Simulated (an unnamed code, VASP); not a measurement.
# GaP in two plane-wave programs, part 2 of 2

One calculation is typed for both programs; each brings its own data sets. How far apart do they land? The cell is taken from a series of runs on this material, whose earlier steps may have relaxed, scaled, displaced or heated it; both programs get it as it stands.

VASP 6.6.1 and the unnamed code.

So far: The structure; the unnamed code: zone-centre phonons, LDA.

### 3. VASP: zone-centre phonons, LDA

Level of this step: LDA; plane waves and PAW (Ga_d, P) (VASP).

The same cell, functional (in two slightly different forms) and mesh now go to VASP, with its own data sets.

Lines of VASP's logs that name or quote its potential files are left out.

INCAR reads:

```
SYSTEM = GaP
PREC = Accurate
ENCUT = 500
EDIFF = 1E-08
NELM = 120
ISMEAR = 0
SIGMA = 0.01
LREAL = .FALSE.
ALGO = Normal
GGA = CA
NBANDS = 15
LORBIT = 11
LWAVE = .FALSE.
LCHARG = .FALSE.
ISIF = 2
IBRION = 8
LEPSILON = .TRUE.
LASPH = .TRUE.
GGA_COMPAT = .FALSE.
EFERMI = MIDGAP
KPAR = 2
```

POSCAR reads:

```
GaP
1.0
    0.0000000000      2.6937989807      2.6937989807
    2.6937989807      0.0000000000      2.6937989807
    2.6937989807      2.6937989807      0.0000000000
Ga P
1 1
Direct
    0.0000000000      0.0000000000      0.0000000000
    0.2500000000      0.2500000000      0.2500000000
```

KPOINTS reads:

```
Automatic mesh
0
Gamma
8 8 8
0 0 0
```

The projector-augmented-wave data sets are Ga_d and P (LDA family, release 64).

Command:

```sh
$ mpirun -np 2 vasp_std
```

The program printed:

```text
[banner, memory and clock lines left out]
running    2 mpi-ranks, on    1 nodes
 distrk:  each k-point on    1 cores,    2 groups
 distr:  one band on    1 cores,    1 groups

 POSCAR found type information on POSCAR GaP
 POSCAR found :  2 types and       2 ions
 LDA part: xc-table for (Slater(with rela. corr.)+CA(PZ))
 , standard interpolation
 POSCAR, INCAR and KPOINTS ok, starting setup
 FFT: planning ... GRIDC
 FFT: planning ... GRID_SOFT
 FFT: planning ... GRID
 WAVECAR not read
 entering main loop
       N       E                     dE             d eps       ncg     rms          rms(c)
DAV:   1     0.825314898851E+02    0.82531E+02   -0.89386E+03   893   0.175E+03
DAV:   2    -0.419329958309E+01   -0.86725E+02   -0.82457E+02   968   0.324E+02
DAV:   3    -0.106720941058E+02   -0.64788E+01   -0.64551E+01  1094   0.701E+01
DAV:   4    -0.107833979807E+02   -0.11130E+00   -0.11127E+00  1018   0.101E+01
DAV:   5    -0.107858836065E+02   -0.24856E-02   -0.24854E-02  1174   0.134E+00    0.450E+00
DAV:   6    -0.105062321817E+02    0.27965E+00   -0.38844E-01  1333   0.114E+01    0.290E+00
DAV:   7    -0.104552195862E+02    0.51013E-01   -0.94486E-02  1156   0.226E+00    0.107E+00
DAV:   8    -0.104505780040E+02    0.46416E-02   -0.12323E-02  1095   0.129E+00    0.212E-01
DAV:   9    -0.104505394601E+02    0.38544E-04   -0.10456E-03  1301   0.425E-01    0.631E-02
DAV:  10    -0.104505365144E+02    0.29457E-05   -0.52268E-05  1327   0.908E-02    0.250E-02
DAV:  11    -0.104505425970E+02   -0.60826E-05   -0.90014E-06  1137   0.447E-02    0.765E-03
DAV:  12    -0.104505423943E+02    0.20270E-06   -0.51428E-07  1102   0.793E-03    0.512E-03
DAV:  13    -0.104505423687E+02    0.25647E-07   -0.21089E-07  1178   0.478E-03    0.938E-04
DAV:  14    -0.104505423678E+02    0.92132E-09   -0.10103E-08   733   0.124E-03
   1 F= -.10450542E+02 E0= -.10450542E+02  d E =0.000000E+00
 Linear response reoptimize wavefunctions to high precision
DAV:   1    -0.104505423679E+02   -0.10641E-09   -0.19711E-09   947   0.419E-04
DAV:   2    -0.104505423679E+02   -0.27285E-11   -0.22345E-10   617   0.138E-04
 Linear response G [H, r] |phi>, progress :
  Direction:   1
       N       E                     dE             d eps       ncg     rms
RMM:   1    -0.409098117892E+02   -0.40910E+02    0.16685E+02  1011   0.240E+02
RMM:   2    -0.495563021960E+02   -0.86465E+01   -0.12405E+01  1799   0.355E+01
RMM:   3    -0.514555878248E+02   -0.18993E+01   -0.26109E+00  1791   0.870E+00
[... 12 lines left out ...]
RMM:  16    -0.514445144160E+02    0.18803E-06   -0.17023E-05   925   0.172E-03
RMM:  17    -0.514445144750E+02   -0.58925E-07   -0.18934E-05   879   0.165E-03
RMM:  18    -0.514445142861E+02    0.18886E-06   -0.12137E-05   840   0.170E-03
 Linear response G [H, r] |phi>, progress :
  Direction:   2
       N       E                     dE             d eps       ncg     rms
RMM:   1    -0.399873769150E+02   -0.39987E+02    0.13908E+02  1022   0.239E+02
RMM:   2    -0.503605569682E+02   -0.10373E+02   -0.59497E+00  1786   0.347E+01
RMM:   3    -0.528191201373E+02   -0.24586E+01   -0.24390E+00  1757   0.860E+00
RMM:   4    -0.527939265429E+02    0.25194E-01    0.19069E-02  1857   0.238E+00
RMM:   5    -0.528138788878E+02   -0.19952E-01   -0.40544E-02  1836   0.594E-01
RMM:   6    -0.528104690427E+02    0.34098E-02    0.42195E-03  1879   0.192E-01
RMM:   7    -0.528110410849E+02   -0.57204E-03   -0.63047E-04  1896   0.665E-02
RMM:   8    -0.528109942258E+02    0.46859E-04   -0.53777E-06  1909   0.258E-02
RMM:   9    -0.528109980437E+02   -0.38180E-05   -0.20189E-05  1912   0.109E-02
RMM:  10    -0.528109963738E+02    0.16699E-05    0.20371E-06  1862   0.557E-03
RMM:  11    -0.528109968496E+02   -0.47576E-06   -0.16516E-06  1653   0.298E-03
RMM:  12    -0.528109970126E+02   -0.16299E-06   -0.29874E-06  1395   0.197E-03
RMM:  13    -0.528109967924E+02    0.22018E-06   -0.68354E-07  1146   0.138E-03
RMM:  14    -0.528109967055E+02    0.86933E-07    0.22917E-07  1009   0.119E-03
[...]
Linear response to external field (no local field effect), progress :
  Direction:   2
       N       E                     dE             d eps       ncg     rms          rms(c)
RMM:   1    -0.137118117917E+00   -0.13712E+00    0.68893E+00   965   0.942E+00
RMM:   2    -0.150887707318E+01   -0.13718E+01   -0.72384E-02  1722   0.187E+00
[...]
RMM:  12    -0.118792771125E+01    0.10230E-05    0.13968E-07  4543   0.248E-04    0.295E-05
RMM:  13    -0.118792735609E+01    0.35516E-06    0.81990E-08  2738   0.115E-04    0.722E-06
 change of polarisation eV/A/(eV/A) component  1 :     2.255     0.781     0.363
 dielectric tensor                  component  1 :    11.439     3.615     1.682
 Linear response to external field, progress :
  Direction:   2
       N       E                     dE             d eps       ncg     rms          rms(c)
RMM:   1    -0.127714155068E+00   -0.12771E+00    0.52755E+00  3132   0.845E+00
RMM:   2    -0.120156959904E+01   -0.10739E+01   -0.72729E-02  5648   0.176E+00    0.148E+00
RMM:   3    -0.115672969682E+01    0.44840E-01   -0.29693E-02  5723   0.101E+00    0.852E-01
RMM:   4    -0.117756860278E+01   -0.20839E-01   -0.25610E-02  5785   0.932E-01    0.158E-01
RMM:   5    -0.118463821385E+01   -0.70696E-02   -0.15567E-03  5931   0.268E-01    0.357E-02
RMM:   6    -0.118773745435E+01   -0.30992E-02   -0.12505E-04  5913   0.867E-02    0.274E-02
RMM:   7    -0.118779693076E+01   -0.59476E-04   -0.11122E-05  5880   0.317E-02    0.273E-03
RMM:   8    -0.118795718470E+01   -0.16025E-03    0.40256E-06  6048   0.104E-02    0.806E-04
RMM:   9    -0.118793223795E+01    0.24947E-04    0.15152E-06  6066   0.408E-03    0.305E-04
RMM:  10    -0.118793112307E+01    0.11149E-05    0.70681E-07  6002   0.152E-03    0.113E-04
RMM:  11    -0.118792756708E+01    0.35560E-05    0.19320E-07  5778   0.667E-04    0.802E-05
RMM:  12    -0.118792655874E+01    0.10083E-05    0.11020E-07  4527   0.250E-04    0.294E-05
RMM:  13    -0.118792618312E+01    0.37562E-06    0.58379E-08  2740   0.116E-04    0.715E-06
 change of polarisation eV/A/(eV/A) component  2 :     0.760     2.255     0.342
 dielectric tensor                  component  2 :     3.519    11.439     1.585
 Linear response to external field, progress :
  Direction:   3
       N       E                     dE             d eps       ncg     rms          rms(c)
RMM:   1    -0.136553600143E+00   -0.13655E+00    0.51871E+00  3133   0.845E+00
RMM:   2    -0.120164102279E+01   -0.10651E+01   -0.72514E-02  5641   0.176E+00    0.148E+00
RMM:   3    -0.115673962898E+01    0.44901E-01   -0.29732E-02  5726   0.101E+00    0.853E-01
RMM:   4    -0.117758015538E+01   -0.20841E-01   -0.25543E-02  5776   0.931E-01    0.158E-01
RMM:   5    -0.118462119225E+01   -0.70410E-02   -0.15802E-03  5929   0.268E-01    0.359E-02
RMM:   6    -0.118773927533E+01   -0.31181E-02   -0.12810E-04  5923   0.866E-02    0.274E-02
RMM:   7    -0.118779755752E+01   -0.58282E-04   -0.13898E-05  5880   0.316E-02    0.267E-03
RMM:   8    -0.118795687948E+01   -0.15932E-03    0.35208E-06  6051   0.103E-02    0.797E-04
RMM:   9    -0.118793214208E+01    0.24737E-04    0.95320E-07  6068   0.405E-03    0.303E-04
RMM:  10    -0.118793096798E+01    0.11741E-05    0.64698E-07  6001   0.152E-03    0.113E-04
RMM:  11    -0.118792757536E+01    0.33926E-05    0.11125E-07  5796   0.665E-04    0.802E-05
RMM:  12    -0.118792654310E+01    0.10323E-05    0.14467E-07  4527   0.248E-04    0.298E-05
RMM:  13    -0.118792618741E+01    0.35570E-06    0.56118E-08  2725   0.115E-04    0.714E-06
 change of polarisation eV/A/(eV/A) component  3 :     0.608     0.537     2.255
 dielectric tensor                  component  3 :     2.814     2.484    11.439
 Linear response DOF=           2
 Linear response progress:
  Degree of freedom:   1/  2
       N       E                     dE             d eps       ncg     rms          rms(c)
RMM:   1    -0.167080793731E+00   -0.16708E+00    0.11962E-01  3591   0.867E+00
RMM:   2    -0.165150623675E+00    0.19302E-02   -0.26457E-02  5443   0.140E+00    0.572E-02
RMM:   3    -0.165409442890E+00   -0.25882E-03   -0.33625E-03  5715   0.402E-01    0.431E-02
[... 3 lines left out ...]
RMM:   7    -0.165266992512E+00   -0.45871E-05    0.23346E-05  5988   0.521E-03    0.125E-04
RMM:   8    -0.165267290787E+00   -0.29827E-06    0.10351E-05  5979   0.219E-03    0.691E-05
RMM:   9    -0.165267367911E+00   -0.77124E-07    0.68019E-06  6052   0.951E-04    0.347E-05
RMM:  10    -0.165267640757E+00   -0.27285E-06    0.25596E-06  6021   0.431E-04    0.668E-06
RMM:  11    -0.165267846851E+00   -0.20609E-06    0.52681E-07  6031   0.204E-04    0.494E-06
RMM:  12    -0.165267792559E+00    0.54292E-07    0.91408E-07  6132   0.971E-05    0.164E-06
RMM:  13    -0.165267861049E+00   -0.68490E-07    0.42843E-07  6044   0.488E-05    0.145E-06
RMM:  14    -0.165267871295E+00   -0.10246E-07    0.30142E-07  5813   0.270E-05    0.476E-07
RMM:  15    -0.165267892934E+00   -0.21639E-07    0.70961E-08  5016   0.168E-05    0.602E-08
 first order change of Fermi-energy  -0.10486E+01
 force on displaced ion       1 direction 1 : -10.550   0.000   0.000
 Born effective charge ion    1 direction 1 :   2.047   0.000   0.000
 Linear response progress:
  Degree of freedom:   2/  2
       N       E                     dE             d eps       ncg     rms          rms(c)
RMM:   1    -0.506769445601E-01   -0.50677E-01    0.68113E-03  6483   0.183E+00
RMM:   2    -0.473454766490E-01    0.33315E-02   -0.55674E-03  5179   0.530E-01    0.122E-01
RMM:   3    -0.474021402389E-01   -0.56664E-04   -0.44837E-04  5680   0.173E-01    0.598E-02
RMM:   4    -0.476693791492E-01   -0.26724E-03   -0.20108E-05  5595   0.653E-02    0.114E-02
RMM:   5    -0.476869536989E-01   -0.17575E-04    0.69744E-06  5957   0.220E-02    0.691E-03
RMM:   6    -0.476722016722E-01    0.14752E-04   -0.40979E-07  5623   0.790E-03    0.401E-03
RMM:   7    -0.476726663047E-01   -0.46463E-06   -0.10804E-06  5891   0.301E-03    0.619E-04
RMM:   8    -0.476704708015E-01    0.21955E-05   -0.18840E-07  5757   0.102E-03    0.140E-04
RMM:   9    -0.476701586687E-01    0.31213E-06   -0.23990E-08  5953   0.314E-04    0.181E-05
RMM:  10    -0.476701979805E-01   -0.39312E-07    0.43237E-09  5795   0.111E-04    0.496E-06
RMM:  11    -0.476701965986E-01    0.13818E-08   -0.41384E-09  5955   0.421E-05    0.421E-06
 first order change of Fermi-energy   0.10489E+01
 force on displaced ion       2 direction 1 : -10.557  -0.000  -0.000
 Born effective charge ion    2 direction 1 :  -2.187   0.000   0.000
 Born effective charges drift removed
 Linear response finished
```

Parts of OUTCAR (step 3):

```text
ion  position               nearest neighbor table
   1  0.000  0.000  0.000-   2 2.33   2 2.33   2 2.33   2 2.33
   2  0.250  0.250  0.250-   1 2.33   1 2.33   1 2.33   1 2.33

  LATTYP: Found a face centered cubic cell.
 ALAT       =     5.3875979614

 Subroutine GETGRP returns: Found 24 space group operations
 (whereof 24 operations were pure point group operations)

The static configuration has the point symmetry T_d .

 Found     29 irreducible k-points:

   k-points           NKPTS =     29   k-points in BZ     NKDIM =     29   number of bands    NBANDS=     15

   dimension x,y,z NGX =    28 NGY =   28 NGZ =   28
   dimension x,y,z NGXF=    56 NGYF=   56 NGZF=   56

   ENCUT  =  500.0 eV  36.75 Ry    6.06 a.u.   6.95  6.95  6.95*2*pi/ulx,y,z

   NELECT =      18.0000    total number of electrons

 k-points in reciprocal lattice and weights: Automatic mesh
   0.00000000  0.00000000  0.00000000       0.002
   0.12500000  0.00000000  0.00000000       0.016
   0.25000000  0.00000000  0.00000000       0.016
   0.37500000  0.00000000  0.00000000       0.016
   0.50000000  0.00000000  0.00000000       0.008
   0.12500000  0.12500000  0.00000000       0.012
   0.25000000  0.12500000  0.00000000       0.047
   0.37500000  0.12500000  0.00000000       0.047
   0.50000000  0.12500000  0.00000000       0.047
[...]
-0.37500000  0.50000000  0.12500000       0.023
  -0.25000000  0.50000000  0.25000000       0.012

 average (electrostatic) potential at core
       1 -66.2434       2 -84.2871

  Total        0.0720332      0.0720332      0.0720332     -0.0000000      0.0000000      0.0000000
  in kB        2.9520109      2.9520109      2.9520109     -0.0000000      0.0000000      0.0000000
  external PRESSURE =       2.9520109 kB  Pullay stress =       0.0000000 kB

  energy-cutoff  :      500.00
  volume of cell :       39.10
      direct lattice vectors                 reciprocal lattice vectors
     0.000000000  2.693798981  2.693798981    -0.185611474  0.185611474  0.185611474
     2.693798981  0.000000000  2.693798981     0.185611474 -0.185611474  0.185611474
     2.693798981  2.693798981  0.000000000     0.185611474  0.185611474 -0.185611474

 POSITION                                       TOTAL-FORCE (eV/Angst)
 -----------------------------------------------------------------------------------
      0.00000      0.00000      0.00000         0.000000      0.000000      0.000000
      1.34690      1.34690      1.34690        -0.000000     -0.000000     -0.000000
 -----------------------------------------------------------------------------------
    total drift:                                0.000000      0.000000      0.000000

 MACROSCOPIC STATIC DIELECTRIC TENSOR (including local field effects in DFT)
 ------------------------------------------------------
          11.438506     0.000000     0.000000
          -0.000000    11.438506     0.000000
           0.000000     0.000000    11.438506
 ------------------------------------------------------

 PIEZOELECTRIC TENSOR (including local field effects)  for field in x, y, z        (C/m^2)
          XX          YY          ZZ          XY          YZ          ZX
  --------------------------------------------------------------------------------
  x     0.00000    -0.00000    -0.00000     0.00000    -0.78503     0.00000
  y    -0.00000     0.00000     0.00000     0.00000     0.00000    -0.78503
  z     0.00000    -0.00000    -0.00000    -0.78503     0.00000     0.00000

 BORN EFFECTIVE CHARGES (including local field effects) (in |e|, cummulative output)
 ---------------------------------------------------------------------------------
 ion    1
    1     2.11380     0.00000     0.00000
    2     0.00000     2.11380    -0.00000
    3     0.00000     0.00000     2.11380
 ion    2
    1    -2.11380     0.00000     0.00000
    2    -0.00000    -2.11380     0.00000
    3     0.00000    -0.00000    -2.11380

 Eigenvectors and eigenvalues of the dynamical matrix
 ----------------------------------------------------

   1 f  =   10.967356 THz    68.909930 2PiTHz  365.831617 cm-1    45.357319 meV
             X         Y         Z           dx          dy          dz
      0.000000  0.000000  0.000000     0.000000    0.554471    0.000000
      1.346899  1.346899  1.346899     0.000000   -0.832203    0.000000

   2 f  =   10.967356 THz    68.909930 2PiTHz  365.831617 cm-1    45.357319 meV
             X         Y         Z           dx          dy          dz
      0.000000  0.000000  0.000000    -0.554471    0.000000    0.000000
      1.346899  1.346899  1.346899     0.832203    0.000000    0.000000

   3 f  =   10.967356 THz    68.909930 2PiTHz  365.831617 cm-1    45.357319 meV
             X         Y         Z           dx          dy          dz
      0.000000  0.000000  0.000000     0.000000    0.000000   -0.554471
      1.346899  1.346899  1.346899     0.000000    0.000000    0.832203

   4 f/i=    0.001877 THz     0.011791 2PiTHz    0.062599 cm-1     0.007761 meV
             X         Y         Z           dx          dy          dz
      0.000000  0.000000  0.000000     0.832203    0.000000    0.000000
      1.346899  1.346899  1.346899     0.554471    0.000000    0.000000

   5 f/i=    0.001877 THz     0.011791 2PiTHz    0.062599 cm-1     0.007761 meV
             X         Y         Z           dx          dy          dz
      0.000000  0.000000  0.000000     0.000000   -0.832203    0.000000
      1.346899  1.346899  1.346899     0.000000   -0.554471    0.000000

   6 f/i=    0.001877 THz     0.011791 2PiTHz    0.062599 cm-1     0.007761 meV
             X         Y         Z           dx          dy          dz
      0.000000  0.000000  0.000000     0.000000    0.000000    0.832203
      1.346899  1.346899  1.346899     0.000000    0.000000    0.554471

 MACROSCOPIC STATIC DIELECTRIC TENSOR IONIC CONTRIBUTION
 ------------------------------------------------------
           1.959619     0.000000     0.000000
           0.000000     1.959619    -0.000000
           0.000000    -0.000000     1.959619
 ------------------------------------------------------

 ELASTIC MODULI CONTR FROM IONIC RELAXATION (kBar)
 Direction    XX          YY          ZZ          XY          YZ          ZX
 --------------------------------------------------------------------------------
 XX          -0.0000     -0.0000     -0.0000      0.0000      0.0000     -0.0000
 YY          -0.0000     -0.0000     -0.0000      0.0000      0.0000      0.0000
 ZZ          -0.0000     -0.0000     -0.0000      0.0000      0.0000     -0.0000
 XY           0.0000      0.0000      0.0000   -236.9818      0.0000      0.0000
 YZ           0.0000      0.0000      0.0000      0.0000   -236.9818      0.0000
 ZX          -0.0000      0.0000     -0.0000      0.0000      0.0000   -236.9818
 --------------------------------------------------------------------------------

 PIEZOELECTRIC TENSOR IONIC CONTR  for field in x, y, z        (C/m^2)
          XX          YY          ZZ          XY          YZ          ZX
  --------------------------------------------------------------------------------
  x    -0.00000    -0.00000    -0.00000     0.00000     0.64123     0.00000
  y     0.00000    -0.00000     0.00000    -0.00000     0.00000     0.64123
  z    -0.00000    -0.00000    -0.00000     0.64123     0.00000     0.00000
```

The dielectric response converges more slowly with the mesh than energies do, so tensor and charges may still move on a finer one.

### 4. Side by side

Known differences besides the potentials themselves: the two LDA forms differ slightly; fixed occupations in the unnamed code, narrow Gaussian smearing in VASP; VASP's response is taken on the typed mesh, the unnamed code refines its own for the field response alone; the cutoff is 1197.3 eV in the unnamed code and 500 eV in VASP; VASP's log shows a relativistic correction to its local exchange, the unnamed code's none. Total energies have different zeros and are not compared.

Compared:

| quantity | unnamed code | VASP | difference |
| --- | --- | --- | --- |
| ε∞ xx | 10.68 | 11.44 | -6.67 % |
| ε∞ yy | 10.68 | 11.44 | -6.67 % |
| ε∞ zz | 10.68 | 11.44 | -6.67 % |
| Born charge of Ga1 (mean of the diagonal) (e) | 2.05 | 2.11 | -0.07 |
| Born charge of P2 (mean of the diagonal) (e) | -2.05 | -2.11 | +0.07 |
| optical mode 1 to 3 (cm⁻¹) | 365.2 | 365.8 | -0.17 % |

Modes are paired by rising frequency, not by their patterns, so a pair may set unlike modes beside each other; they are those without the splitting of longitudinal modes.

### 5. Summary of results

```
difference in ε∞ xx (zone-centre phonons, LDA) : -6.7 %
```

The difference in ε∞ xx is -6.7 % (zone-centre phonons, LDA), beyond the 5 % picked in this series as the mark of a large difference. What causes the difference of the zone-centre phonons, LDA pair stays open here. How closely two codes agree says nothing of how well the functional describes the real material.

### A fault in the set-up: too coarse a k mesh for the dielectric tensor

The dielectric tensor of VASP's phonon run in step 3 comes from a 8×8×8 mesh. It converges far more slowly with the k mesh than the energy does, because the transitions with the least energy weigh most and often lie in a small part of the zone. VASP doesn't warn of that, so only denser meshes can show it.

The rerun has a denser mesh (without the modes, to save time). Changes to INCAR:

```diff
-IBRION = 8
-KPAR = 2
+KPAR = 8
```

KPOINTS:

```
Automatic mesh
0
Gamma
16 16 16
0 0 0
```

KPAR shares the k points among the ranks. The runs of the test:

| run | k mesh | ε∞ xx | Born charge xx of the first Ga (e) | Born charge xx of the first P (e) |
| --- | --- | --- | --- | --- |
| first run | 8×8×8 | 11.439 | 2.114 | -2.114 |
| the same again | 8×8×8 | 11.439 | 2.114 | -2.114 |
| test | 12×12×12 | 10.665 | 2.062 | -2.062 |
| rerun | 16×16×16 | 10.570 | 2.057 | -2.057 |

The last two rows agree within 0.095 in ε∞ and 0.005 e, so these results are converged in this setting to about that. The first run was on 2 MPI ranks of Intel Xeon Platinum 8375C at 2.90GHz (Ice Lake), shared host. The new runs used another build of VASP 6.6.1, on 8 MPI ranks of AMD EPYC (Zen 4) in a virtual machine, shared host.

ε∞ xx goes from 11.439 to 10.570 (-7.6 %), the Born charge xx of the first Ga goes from 2.114 to 2.057 e (-2.7 %) and the Born charge xx of the first P goes from -2.114 to -2.057 e (-2.7 %). These values supersede the first ones. Other numbers and conclusions above still rest on the first settings, and may be off too.

Beside the unnamed code, whose run is unchanged and keeps its own mesh (differences are the unnamed code less VASP):

| quantity | unnamed code | VASP, first | VASP, rerun | difference, first | difference, rerun |
| --- | --- | --- | --- | --- | --- |
| ε∞ xx | 10.676 | 11.439 | 10.570 | -0.763 | +0.106 |
| mean Born charge of the first Ga (e) | 2.047 | 2.114 | 2.057 | -0.067 | -0.010 |
| mean Born charge of the first P (e) | -2.047 | -2.114 | -2.057 | +0.067 | +0.010 |

The rerun lies closer to the unnamed code in every row, so VASP's set-up was at least part of the first difference there.

[Lines on the potential files, build, host, timing and source positions are cut from VASP's logs without a mark.]

[Logs are printed without paths, hosts, clocks, repeated set-up lines and the standing remarks that a program may print on its own settings, such as how far it seeks lower states.]

[Hosts, paths, dates, database ids (printed as entryN), source tags and the programs' standing remarks are cut or masked in the printed files.]
